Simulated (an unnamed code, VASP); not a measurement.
# Cross-check of Ge between VASP and the unnamed code, part 2 of 2

One calculation is typed for both programs; each brings its own data sets. How far apart do they land? The cell is taken from a series of runs on this material, whose earlier steps may have relaxed, scaled, displaced or heated it; both programs get it as it stands.

VASP 6.6.1 and the unnamed code.

So far: Starting point; the unnamed code: zone-centre phonons, LDA.

## (3) VASP: zone-centre phonons, LDA

Level of this step: LDA; plane waves and PAW (Ge_d) (VASP).

The same cell, functional (in two slightly different forms), mesh and smearing now go to VASP, with its own data sets.

Lines of VASP's logs that name or quote its potential files are left out.

Input file INCAR:

```
SYSTEM = Ge
PREC = Accurate
ENCUT = 500
EDIFF = 1E-08
NELM = 120
ISMEAR = 1
SIGMA = 0.15
LREAL = .FALSE.
ALGO = Normal
GGA = CA
NBANDS = 20
LORBIT = 11
LWAVE = .FALSE.
LCHARG = .FALSE.
ISIF = 2
LDIPOL = .TRUE.
IDIPOL = 3
DIPOL = 0.5 0.5 0.397
LVHAR = .TRUE.
IBRION = 8
LASPH = .TRUE.
GGA_COMPAT = .FALSE.
NELMDL = -8
KPAR = 2
```

Input file POSCAR:

```
Ge
1.0
    3.9514613831      0.0000000000      0.0000000000
   -1.9757306915      3.4220659398      0.0000000000
    0.0000000000      0.0000000000     25.1600000000
Ge
2
Direct
    0.3333333333      0.6666666667      0.4101158303
    0.6666666667      0.3333333333      0.3847967293
```

Input file KPOINTS:

```
Automatic mesh
0
Gamma
12 12 1
0 0 0
```

The projector-augmented-wave data sets are Ge_d (LDA family, release 64).

Launch:

```
> mpirun -np 2 vasp_std
```

Numbers of over 12 decimals in the logs are rounded to 6 here.

What it wrote:

```text
[banner, memory and clock lines left out]
running    2 mpi-ranks, on    1 nodes
 distrk:  each k-point on    1 cores,    2 groups
 distr:  one band on    1 cores,    1 groups

 POSCAR found type information on POSCAR Ge
 POSCAR found :  1 types and       2 ions
 LDA part: xc-table for (Slater(with rela. corr.)+CA(PZ))
 , standard interpolation
 POSCAR, INCAR and KPOINTS ok, starting setup
 FFT: planning ... GRIDC
 FFT: planning ... GRID_SOFT
 FFT: planning ... GRID
 WAVECAR not read
 entering main loop
       N       E                     dE             d eps       ncg     rms          rms(c)
DAV:   1     0.156156201517E+03    0.15616E+03   -0.14182E+04   912   0.143E+03
DAV:   2     0.819103515812E+01   -0.14797E+03   -0.14326E+03  1008   0.273E+02
DAV:   3    -0.855622278027E+01   -0.16747E+02   -0.16694E+02   956   0.113E+02
DAV:   4    -0.936728611280E+01   -0.81106E+00   -0.81023E+00  1004   0.281E+01
DAV:   5    -0.940365585724E+01   -0.36370E-01   -0.36368E-01  1028   0.591E+00
DAV:   6    -0.940501010634E+01   -0.13542E-02   -0.13542E-02  1100   0.943E-01
DAV:   7    -0.940505520882E+01   -0.45102E-04   -0.45101E-04  1072   0.159E-01
DAV:   8    -0.940505732794E+01   -0.21191E-05   -0.21197E-05  1140   0.334E-02    0.321E+00
DAV:   9    -0.924437302798E+01    0.16068E+00   -0.73652E-02   944   0.315E+00    0.183E+00
DAV:  10    -0.915408867338E+01    0.90284E-01   -0.17644E-01   908   0.422E+00    0.168E-01
DAV:  11    -0.915451126922E+01   -0.42260E-03   -0.22242E-02   868   0.189E+00    0.871E-02
DAV:  12    -0.915417620282E+01    0.33507E-03   -0.14598E-03  1136   0.408E-01    0.566E-02
DAV:  13    -0.915429130313E+01   -0.11510E-03   -0.58641E-04   868   0.166E-01    0.249E-02
DAV:  14    -0.915451351834E+01   -0.22222E-03   -0.60703E-05   932   0.102E-01    0.177E-02
[...]
DAV:  20    -0.915591997333E+01   -0.12801E-04   -0.34907E-07   996   0.780E-03    0.580E-04
DAV:  21    -0.915593747883E+01   -0.17506E-04   -0.84891E-07   744   0.394E-03    0.619E-04
DAV:  22    -0.915593882904E+01   -0.13502E-05   -0.61717E-08   996   0.398E-03    0.153E-04
DAV:  23    -0.915594042226E+01   -0.15932E-05   -0.33030E-08   676   0.658E-04    0.900E-05
DAV:  24    -0.915594067037E+01   -0.24811E-06   -0.28045E-09   816   0.361E-04    0.493E-05
DAV:  25    -0.915594074620E+01   -0.75835E-07    0.21176E-10   656   0.246E-04    0.117E-05
DAV:  26    -0.915594077244E+01   -0.26232E-07    0.52529E-10   700   0.128E-04    0.102E-05
DAV:  27    -0.915594077727E+01   -0.48331E-08    0.85421E-10   680   0.884E-05
   1 F= -.91559408E+01 E0= -.91555492E+01  d E =-.117470E-02
 Linear response reoptimize wavefunctions to high precision
DAV:   1    -0.915594077921E+01   -0.19381E-08    0.89529E-10   664   0.597E-05
DAV:   2    -0.915594077925E+01   -0.43656E-10    0.91286E-10   600   0.417E-05
 Linear response DOF=           2
 Linear response progress:
  Degree of freedom:   1/  2
       N       E                     dE             d eps       ncg     rms          rms(c)
RMM:   1    -0.188735769851E+00   -0.18874E+00    0.76280E+00  3568   0.432E+01
RMM:   2    -0.196347369773E+00   -0.76116E-02   -0.18206E-02  4791   0.126E+00    0.832E-02
RMM:   3    -0.196670827996E+00   -0.32346E-03   -0.22714E-03  5239   0.460E-01    0.470E-02
RMM:   4    -0.196713159826E+00   -0.42332E-04   -0.23636E-04  5332   0.156E-01    0.617E-03
RMM:   5    -0.196729840853E+00   -0.16681E-04   -0.31673E-05  5599   0.608E-02    0.257E-03
RMM:   6    -0.196738693395E+00   -0.88525E-05    0.79236E-06  5703   0.215E-02    0.675E-04
RMM:   7    -0.196741913042E+00   -0.32196E-05    0.12667E-07  5858   0.876E-03    0.371E-04
RMM:   8    -0.196743457361E+00   -0.15443E-05    0.60514E-07  5900   0.357E-03    0.573E-05
RMM:   9    -0.196743671639E+00   -0.21428E-06   -0.58430E-08  6059   0.156E-03    0.371E-05
RMM:  10    -0.196743332492E+00    0.33915E-06    0.33213E-06  5974   0.677E-04    0.454E-05
RMM:  11    -0.196743099871E+00    0.23262E-06    0.46608E-06  5949   0.336E-04    0.624E-05
RMM:  12    -0.196743036898E+00    0.62973E-07    0.35688E-06  5660   0.193E-04    0.964E-05
RMM:  13    -0.196742750275E+00    0.28662E-06    0.34273E-06  5419   0.161E-04    0.157E-04
RMM:  14    -0.196743649066E+00   -0.89879E-06    0.33510E-06  5437   0.232E-04    0.701E-06
RMM:  15    -0.196743634205E+00    0.14861E-07    0.35146E-06  6249   0.900E-05    0.407E-06
RMM:  16    -0.196743598810E+00    0.35395E-07    0.34556E-06  5620   0.523E-05    0.991E-06
RMM:  17    -0.196743666870E+00   -0.68060E-07    0.34644E-06  5677   0.484E-05    0.336E-06
RMM:  18    -0.196743665323E+00    0.15470E-08    0.34623E-06  6206   0.375E-05    0.234E-06
RMM:  19    -0.196743667366E+00   -0.20422E-08    0.34709E-06  6004   0.334E-05    0.245E-06
RMM:  20    -0.196743656077E+00    0.11289E-07    0.34607E-06  5748   0.317E-05    0.340E-07
RMM:  21    -0.196743655380E+00    0.69728E-09    0.34771E-06  5763   0.304E-05    0.156E-07
RMM:  22    -0.196743655279E+00    0.10119E-09    0.34499E-06  5638   0.299E-05    0.677E-08
 first order change of Fermi-energy  -0.39027E-04
 force on displaced ion       1 direction 1 : -12.342   0.000  -0.000
 Linear response progress:
  Degree of freedom:   2/  2
       N       E                     dE             d eps       ncg     rms          rms(c)
RMM:   1    -0.208768360751E+00   -0.20877E+00    0.94780E+00   783   0.529E+01
RMM:   2    -0.203526438970E+00    0.52419E-02   -0.45356E-02  1247   0.447E+00    0.258E-01
RMM:   3    -0.199699213277E+00    0.38272E-02   -0.18106E-02  1288   0.142E+00    0.750E-02
RMM:   4    -0.200156612416E+00   -0.45740E-03   -0.28033E-03  1336   0.527E-01    0.475E-02
RMM:   5    -0.200175372809E+00   -0.18760E-04   -0.61551E-04  1507   0.222E-01    0.204E-02
RMM:   6    -0.200389321216E+00   -0.21395E-03   -0.72365E-05  1309   0.840E-02    0.106E-02
RMM:   7    -0.200589974145E+00   -0.20065E-03   -0.38496E-05  1487   0.393E-02    0.541E-03
RMM:   8    -0.200715378809E+00   -0.12540E-03   -0.22465E-05  1425   0.159E-02    0.278E-03
RMM:   9    -0.200754886525E+00   -0.39508E-04   -0.11787E-05  1419   0.902E-03    0.148E-03
RMM:  10    -0.200761888500E+00   -0.70020E-05   -0.77623E-06  1320   0.826E-03    0.715E-04
RMM:  11    -0.200755697511E+00    0.61910E-05   -0.15984E-06  1328   0.464E-03    0.388E-04
RMM:  12    -0.200748263757E+00    0.74338E-05   -0.40345E-07  1385   0.238E-03    0.215E-04
RMM:  13    -0.200743774927E+00    0.44888E-05   -0.21621E-07  1328   0.191E-03    0.875E-05
RMM:  14    -0.200741185957E+00    0.25890E-05   -0.34618E-08  1537   0.729E-04    0.410E-05
RMM:  15    -0.200740613072E+00    0.57289E-06   -0.33490E-09  1451   0.274E-04    0.199E-05
RMM:  16    -0.200740710045E+00   -0.96974E-07   -0.10116E-08  1378   0.206E-04    0.141E-05
RMM:  17    -0.200741132281E+00   -0.42224E-06   -0.59756E-09  1587   0.120E-04    0.777E-06
RMM:  18    -0.200741696365E+00   -0.56408E-06   -0.48255E-09  1507   0.101E-04    0.619E-06
RMM:  19    -0.200742103574E+00   -0.40721E-06   -0.55016E-09  1536   0.755E-05    0.221E-06
RMM:  20    -0.200742254033E+00   -0.15046E-06    0.11783E-09  1451   0.634E-05    0.149E-06
RMM:  21    -0.200742303144E+00   -0.49112E-07   -0.49072E-09  1421   0.577E-05    0.142E-06
RMM:  22    -0.200742323204E+00   -0.20060E-07   -0.71366E-09  1502   0.502E-05    0.492E-07
RMM:  23    -0.200742328829E+00   -0.56251E-08   -0.12437E-08  1485   0.408E-05    0.169E-07
 first order change of Fermi-energy  -0.12017E+00
 force on displaced ion       1 direction 3 :  -0.000   0.000  -3.583
 Linear response finished
```

Hardware: 2 MPI ranks of Intel Xeon Platinum 8375C at 2.90GHz (Ice Lake), shared host.

OUTCAR, selected parts (step 3):

```text
ion  position               nearest neighbor table
   1  0.333  0.667  0.410-   2 2.37   2 2.37   2 2.37
   2  0.667  0.333  0.385-   1 2.37   1 2.37   1 2.37

  LATTYP: Found a hexagonal cell.
 ALAT       =     3.9514613831
 C/A-ratio  =     6.3672645537

 Subroutine GETGRP returns: Found 12 space group operations
 (whereof  6 operations were pure point group operations)

The static configuration has the point symmetry C_3v.
 The point group associated with its full space group is D_3d.

 Found     19 irreducible k-points:

   k-points           NKPTS =     19   k-points in BZ     NKDIM =     19   number of bands    NBANDS=     20

   dimension x,y,z NGX =    30 NGY =   30 NGZ =  192
   dimension x,y,z NGXF=    60 NGYF=   60 NGZF=  384

   ENCUT  =  500.0 eV  36.75 Ry    6.06 a.u.   7.20  7.20 45.87*2*pi/ulx,y,z

   NELECT =      28.0000    total number of electrons

 k-points in reciprocal lattice and weights: Automatic mesh
   0.00000000  0.00000000  0.00000000       0.007
   0.08333333  0.00000000  0.00000000       0.042
   0.16666667  0.00000000  0.00000000       0.042
   0.25000000  0.00000000  0.00000000       0.042
   0.33333333  0.00000000  0.00000000       0.042
   0.41666667  0.00000000  0.00000000       0.042
   0.50000000  0.00000000  0.00000000       0.021
   0.08333333  0.08333333  0.00000000       0.042
   0.16666667  0.08333333  0.00000000       0.083
[...]
0.33333333  0.25000000  0.00000000       0.083
   0.33333333  0.33333333  0.00000000       0.014

 dipolmoment           0.000000      0.000000     -0.000001 electrons x Angstroem

 average (electrostatic) potential at core
       1 -83.3662       2 -83.3662

  Total        0.0294462      0.0294462     -0.0234475      0.0000000     -0.0000000      0.0000000
  in kB        0.1386701      0.1386701     -0.1104209      0.0000000     -0.0000000      0.0000000
  external PRESSURE =       0.0556397 kB  Pullay stress =       0.0000000 kB

  energy-cutoff  :      500.00
  volume of cell :      340.22
      direct lattice vectors                 reciprocal lattice vectors
     3.951461383  0.000000000  0.000000000     0.253070928  0.146110569  0.000000000
    -1.975730691  3.422065940  0.000000000     0.000000000  0.292221137  0.000000000
     0.000000000  0.000000000 25.160000000     0.000000000  0.000000000  0.039745628

 POSITION                                       TOTAL-FORCE (eV/Angst)
 -----------------------------------------------------------------------------------
     -0.00000      2.28138     10.31851         0.000000      0.000000      0.007080
      1.97573      1.14069      9.68149        -0.000000      0.000000     -0.007080
 -----------------------------------------------------------------------------------
    total drift:                               -0.000000      0.000000     -0.000345

 Eigenvectors and eigenvalues of the dynamical matrix
 ----------------------------------------------------

   1 f  =    9.115240 THz    57.272743 2PiTHz  304.051682 cm-1    37.697587 meV
             X         Y         Z           dx          dy          dz
     -0.000000  2.281377 10.318514     0.633047    0.315042    0.000000
      1.975731  1.140689  9.681486    -0.633047   -0.315042    0.000000

   2 f  =    9.115240 THz    57.272743 2PiTHz  304.051682 cm-1    37.697587 meV
             X         Y         Z           dx          dy          dz
     -0.000000  2.281377 10.318514    -0.315042    0.633047   -0.000000
      1.975731  1.140689  9.681486     0.315042   -0.633047    0.000000

   3 f  =    4.911385 THz    30.859140 2PiTHz  163.826159 cm-1    20.311846 meV
             X         Y         Z           dx          dy          dz
     -0.000000  2.281377 10.318514     0.000000    0.000000   -0.707107
      1.975731  1.140689  9.681486    -0.000000    0.000000    0.707107

   4 f  =    0.000000 THz     0.000001 2PiTHz    0.000004 cm-1     0.000001 meV
             X         Y         Z           dx          dy          dz
     -0.000000  2.281377 10.318514    -0.000000   -0.000000    0.707107
      1.975731  1.140689  9.681486     0.000000    0.000000    0.707107

   5 f  =    0.000000 THz     0.000001 2PiTHz    0.000003 cm-1     0.000000 meV
             X         Y         Z           dx          dy          dz
     -0.000000  2.281377 10.318514     0.707107   -0.000000   -0.000000
      1.975731  1.140689  9.681486     0.707107   -0.000000    0.000000

   6 f/i=    0.000000 THz     0.000000 2PiTHz    0.000001 cm-1     0.000000 meV
             X         Y         Z           dx          dy          dz
     -0.000000  2.281377 10.318514    -0.000000   -0.707107   -0.000000
      1.975731  1.140689  9.681486    -0.000000   -0.707107    0.000000

 ELASTIC MODULI CONTR FROM IONIC RELAXATION (kBar)
 Direction    XX          YY          ZZ          XY          YZ          ZX
 --------------------------------------------------------------------------------
 XX        -393.1708   -347.1308   -360.0511     -0.0000    -18.5624     -0.0000
 YY        -347.1308   -393.1708   -360.0511     -0.0000     18.5624      0.0000
 ZZ        -360.0511   -360.0511   -350.2269     -0.0000      0.0000     -0.0000
 XY          -0.0000     -0.0000     -0.0000    -23.0200      0.0000    -24.1006
 YZ         -18.5624     18.5624      0.0000      0.0000    -14.9679     -0.0000
 ZX          -0.0000      0.0000     -0.0000    -24.1006     -0.0000    -25.2320
 --------------------------------------------------------------------------------

 vacuum level on the upper side and lower side of the slab         1.217         1.217
```

Energies printed during the response cycles are not total energies of the cell.

## (4) Differences

Known differences besides the potentials themselves: the two LDA forms differ slightly; the unnamed code cuts the interaction across the vacuum, VASP repeats the sheet with a dipole correction (LDIPOL); VASP's run holds the zone centre alone; the cutoff is 420 eV in the unnamed code and 500 eV in VASP; VASP's log shows a relativistic correction to its local exchange, the unnamed code's none. Total energies have different zeros and are not compared.

The two programs side by side:

| quantity | unnamed code | VASP | difference |
| --- | --- | --- | --- |
| optical mode 1 (cm⁻¹) | 165.4 | 163.8 | +0.99 % |
| optical mode 2 to 3 (cm⁻¹) | 301.6 | 304.1 | -0.80 % |

Modes are paired by rising frequency, not by their patterns, so a pair may set unlike modes beside each other; they are those without the splitting of longitudinal modes. Where the cell holds vacuum, a pressure given here is an average over it and none of the material.

## (5) Results

| Property | Result |
| --- | --- |
| r.m.s. difference of the optical zone-centre modes, each program's sorted by frequency (zone-centre phonons, LDA) | 2.2 cm⁻¹ |
| difference in optical mode 1 (zone-centre phonons, LDA) | +1.0 % |

**Reading.** The r.m.s. difference of the optical zone-centre modes, each program's sorted by frequency is 2.2 cm⁻¹ (zone-centre phonons, LDA). Among the rows given in per cent, the largest difference of the zone-centre phonons, LDA pair is in optical mode 1, +1.0 %. How closely two codes agree says nothing of how well the functional describes the real material.

## A check: the dipole correction in a response run

The input of VASP's phonon run in step 3 combines linear response (IBRION = 8) with the dipole correction (LDIPOL). VASP doesn't warn of that, but in this version the combination can spoil the modes that move atoms along the normal.

The rerun leaves the dipole correction out. Changes to INCAR:

```diff
-LDIPOL = .TRUE.
-IDIPOL = 3
-DIPOL = 0.5 0.5 0.397
-LVHAR = .TRUE.
-KPAR = 2
+KPAR = 4
```

KPAR shares the k points among the ranks. The runs of the test:

| run | LDIPOL |
| --- | --- |
| first run | on |
| rerun | off |
| finite displacements | on |

The modes in cm⁻¹, with imaginary ones negative and each column sorted, so that a row need not be the same vibration throughout:

| no. | first run | rerun | finite displacements | unnamed code, unchanged |
| --- | --- | --- | --- | --- |
| 1 | 0.0 | 0.0 | 0.0 | 0.0 |
| 2 | 0.0 | 0.0 | 0.0 | 0.0 |
| 3 | 0.0 | 0.0 | 0.0 | 0.0 |
| 4 | 163.8 | 162.8 | 163.6 | 165.4 |
| 5 | 304.1 | 304.1 | 303.6 | 301.6 |
| 6 | 304.1 | 304.1 | 303.6 | 301.6 |

Finite displacements (IBRION = 6) are an independent check, and do work with the dipole correction. Row by row, the rerun and that check differ by at most 0.9 cm⁻¹. Differences are taken before rounding. The first run was on 2 MPI ranks of Intel Xeon Platinum 8375C at 2.90GHz (Ice Lake), shared host. The new runs used another build of VASP 6.6.1, on 4 MPI ranks of AMD EPYC (Zen 3) in a virtual machine, shared host.

Row by row, the first run and the rerun differ by at most 1.1 cm⁻¹. Row by row, the rerun and the unnamed code differ by at most 2.7 cm⁻¹. The other numbers above are still those of the first settings.

[Lines on the potential files, build, host, timing and source positions are cut from VASP's logs without a mark.]

[Logs are printed without paths, hosts, clocks, repeated set-up lines and the standing remarks that a program may print on its own settings, such as how far it seeks lower states.]

[Hosts, paths, dates, database ids (printed as entryN), source tags and the programs' standing remarks are cut or masked in the printed files.]

[VASP runs that did not converge can be left out without a line of their own.]
